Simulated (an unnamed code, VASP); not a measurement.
# SiTe2 in two plane-wave programs, part 2 of 2

Wanted: the spread between two codes on one cell, functional and k mesh. Of the first pair: The structure shown is the end of the unnamed-code relaxation below.

VASP 6.6.1 and the unnamed code.

So far. Step 3 (VASP: single point, PBEsol, relaxed cell, pair 1): The run ends at a pressure of 0.03 GPa, with forces up to 0.036 eV/Å.

## (7) VASP: single point, PBEsol, start cell, pair 2

Level of this step: PBEsol; plane waves and PAW (Si, Te) (VASP).

The same cell, functional, mesh and smearing now go to VASP, with its own data sets.

Input file INCAR:

```
SYSTEM = SiTe2
PREC = Accurate
ENCUT = 400
EDIFF = 1E-06
NELM = 120
ISMEAR = 0
SIGMA = 0.1
LREAL = .FALSE.
ALGO = Normal
GGA = PS
NBANDS = 14
LORBIT = 11
LWAVE = .FALSE.
LCHARG = .FALSE.
ISIF = 2
LDIPOL = .TRUE.
IDIPOL = 3
DIPOL = 0.5 0.5 0.329
LVHAR = .TRUE.
LASPH = .TRUE.
GGA_COMPAT = .FALSE.
NELMDL = -8
KPAR = 2
```

Input file POSCAR:

```
SiTe2
1.0
    3.6799980000      0.0000000000      0.0000000000
   -1.8399990000      3.1869720000      0.0000000000
    0.0000000000      0.0000000000     30.4240000000
Si Te
1 2
Direct
    0.0000000000      0.0000000000      0.3286878780
    0.3333333333      0.6666666667      0.3831185906
    0.6666666667      0.3333333333      0.2742571654
```

Input file KPOINTS:

```
Automatic mesh
0
Gamma
15 15 1
0 0 0
```

The projector-augmented-wave data sets are Si and Te (PBE family, release 64).

Command:

```sh
mpirun -np 2 vasp_std
```

Numbers of over 12 decimals in the logs are rounded to 6 here.

Output:

```text
[banner, memory and clock lines left out]
running    2 mpi-ranks, on    1 nodes
[...]
[... a notice as in an earlier step ...]

 LDA part: xc-table for (Slater+PW92), standard interpolation
 POSCAR, INCAR and KPOINTS ok, starting setup
[...]
entering main loop
       N       E                     dE             d eps       ncg     rms          rms(c)
DAV:   1     0.940314594931E+02    0.94031E+02   -0.38581E+03   764   0.615E+02
DAV:   2    -0.405343874000E+01   -0.98085E+02   -0.92167E+02  1304   0.121E+02
DAV:   3    -0.125370817354E+02   -0.84836E+01   -0.83581E+01  1028   0.438E+01
DAV:   4    -0.127754216493E+02   -0.23834E+00   -0.23758E+00  1008   0.929E+00
[...]
DAV:  23    -0.126395690935E+02   -0.28700E-05   -0.61798E-08   756   0.678E-04    0.452E-04
DAV:  24    -0.126395706494E+02   -0.15559E-05   -0.25645E-08   768   0.488E-04    0.388E-04
DAV:  25    -0.126395708846E+02   -0.23513E-06   -0.22369E-09   816   0.189E-04
   1 F= -.12639571E+02 E0= -.12635769E+02  d E =-.760459E-02
```

Parts of OUTCAR (step 7):

```text
  Total        1.0726826      1.0726828     -0.7197747      0.0000000      0.0000000      0.0000000
  in kB        4.8165899      4.8165906     -3.2319527      0.0000000      0.0000000      0.0000000
  external PRESSURE =       2.1337426 kB  Pullay stress =       0.0000000 kB

 POSITION                                       TOTAL-FORCE (eV/Angst)
 -----------------------------------------------------------------------------------
      0.00000      0.00000     10.00000        -0.000000      0.000000     -0.000000
     -0.00000      2.12465     11.65600        -0.000000      0.000000     -0.213957
      1.84000      1.06232      8.34400         0.000000      0.000000      0.213957
 -----------------------------------------------------------------------------------
    total drift:                                0.000000     -0.000000      0.000028

  FREE ENERGIE OF THE ION-ELECTRON SYSTEM (eV)
  ---------------------------------------------------
  free  energy   TOTEN  =       -12.6395708846 eV

  energy  without entropy=      -12.6319662981  energy(sigma->0) =      -12.63576859

[... 1 part as in an earlier step ...]

[... 2 further parts left out ...]
[key lines of the parts left out:]
E-fermi :  -2.1082
```

The run ends at a pressure of 0.21 GPa, with forces up to 0.21 eV/Å.

## (8) Comparison

What differs besides the data sets and the points named for the pairs above, as far as they apply: the data sets hold 36 valence electrons in the unnamed code (on its PAW soft_1 files) and 16 in VASP; the unnamed code takes its cutoff from its data sets, VASP runs at 400 eV. Total energies have different zeros and are not compared.

Forces (eV/Å; atoms numbered as in POSCAR):

```csv
atom,"unnamed code x, y, z","VASP x, y, z"
Si1,"0.000, 0.000, 0.000","0.000, 0.000, 0.000"
Te2,"0.000, 0.000, -0.249","0.000, 0.000, -0.214"
Te3,"0.000, 0.000, 0.249","0.000, 0.000, 0.214"
```

The forces differ by 16 meV/Å r.m.s., which is 16.3 % of the r.m.s. force of 0.101 eV/Å (both taken over all components). Where the cell holds vacuum, a pressure given here is an average over it and none of the material.

## (9) the unnamed code: relaxation, PBEsol

This run makes the geometry at which the two programs are then compared.

The structure compared here is the end of the unnamed-code relaxation.

This is the run of step 6 again, met here at its other cell.

## (10) VASP: single point, PBEsol, relaxed cell, pair 3

The same cell, functional, mesh and smearing now go to VASP, with its own data sets.

INCAR is that of step 7.

Input file POSCAR:

```
SiTe2
1.0
    3.7393830388      0.0000000000      0.0000000000
   -1.8696915194      3.2384007061      0.0000000000
    0.0000000000      0.0000000000     30.4240000000
Si Te
1 2
Direct
    0.0000000000      0.0000000000      0.3286878780
    0.3333333333      0.6666666667      0.3818254995
    0.6666666667      0.3333333333      0.2755502565
```

KPOINTS is that of step 7.

Command:

```sh
mpirun -np 2 vasp_std
```

Output:

```text
[... set-up lines as in an earlier step ...]
 entering main loop
       N       E                     dE             d eps       ncg     rms          rms(c)
DAV:   1     0.952306593841E+02    0.95231E+02   -0.37735E+03   756   0.609E+02
DAV:   2    -0.370340970693E+01   -0.98934E+02   -0.92834E+02  1302   0.118E+02
DAV:   3    -0.125218113870E+02   -0.88184E+01   -0.86955E+01  1026   0.445E+01
DAV:   4    -0.127796230460E+02   -0.25781E+00   -0.25691E+00  1040   0.959E+00
[...]
DAV:  23    -0.126650013341E+02   -0.21265E-05   -0.47366E-08   780   0.677E-04    0.288E-04
DAV:  24    -0.126650025761E+02   -0.12421E-05   -0.18718E-08   738   0.394E-04    0.328E-04
DAV:  25    -0.126650029876E+02   -0.41148E-06   -0.31106E-09   738   0.203E-04
   1 F= -.12665003E+02 E0= -.12660983E+02  d E =-.804063E-02
```

Parts of OUTCAR (step 10):

```text
  Total        0.0698240      0.0698240      0.1050271      0.0000000      0.0000000      0.0000000
  in kB        0.3036464      0.3036464      0.4567357      0.0000000      0.0000000      0.0000000
  external PRESSURE =       0.3546762 kB  Pullay stress =       0.0000000 kB

 POSITION                                       TOTAL-FORCE (eV/Angst)
 -----------------------------------------------------------------------------------
      0.00000      0.00000     10.00000        -0.000000      0.000000     -0.000000
     -0.00000      2.15893     11.61666         0.000000      0.000000      0.036426
      1.86969      1.07947      8.38334        -0.000000     -0.000000     -0.036426
 -----------------------------------------------------------------------------------
    total drift:                               -0.000000      0.000000      0.000012

  FREE ENERGIE OF THE ION-ELECTRON SYSTEM (eV)
  ---------------------------------------------------
  free  energy   TOTEN  =       -12.6650029876 eV

  energy  without entropy=      -12.6569623549  energy(sigma->0) =      -12.66098267

[... 1 part as in an earlier step ...]

[... 2 further parts left out ...]
[key lines of the parts left out:]
E-fermi :  -2.3882
```

The run ends at a pressure of 0.04 GPa, with forces up to 0.036 eV/Å.

## (11) Differences

What differs besides the data sets and the points named for the pairs above, as far as they apply: the data sets hold 36 valence electrons in the unnamed code (on its PAW soft_1 files) and 16 in VASP. Total energies have different zeros and are not compared.

The largest component of a force difference here is 36 meV/Å. Where the cell holds vacuum, a pressure given here is an average over it and none of the material.

## (12) Results

```
r.m.s. force difference (single point, PBEsol, relaxed cell, pair 1) : 17 meV/Å
r.m.s. force difference (single point, PBEsol, start cell, pair 2)   : 16 meV/Å
r.m.s. force difference (single point, PBEsol, relaxed cell, pair 3) : 17 meV/Å
```

What this shows: The r.m.s. force difference is 17 meV/Å (single point, PBEsol, relaxed cell, pair 1), beyond the 12 meV/Å picked in this series as the mark of a large difference. The data sets hold unlike numbers of valence electrons (36 in the unnamed code and 16 in VASP), so part of the differences may come from the potentials. For single point, PBEsol, relaxed cell, pair 1, no further run moves any of the tabulated differences by more than a quarter of its size. What causes the difference of the single point, PBEsol, start cell, pair 2 pair stays open here. What causes the difference of the single point, PBEsol, relaxed cell, pair 3 pair stays open here. How closely two codes agree says nothing of how well the functional describes the real material.

[Lines on the potential files, build, host, timing and source positions are cut from VASP's logs without a mark.]

[Logs are printed without paths, hosts, clocks, repeated set-up lines and the standing remarks that a program may print on its own settings, such as how far it seeks lower states.]

[Hosts, paths, dates, database ids (printed as entryN), source tags and the programs' standing remarks are cut or masked in the printed files.]
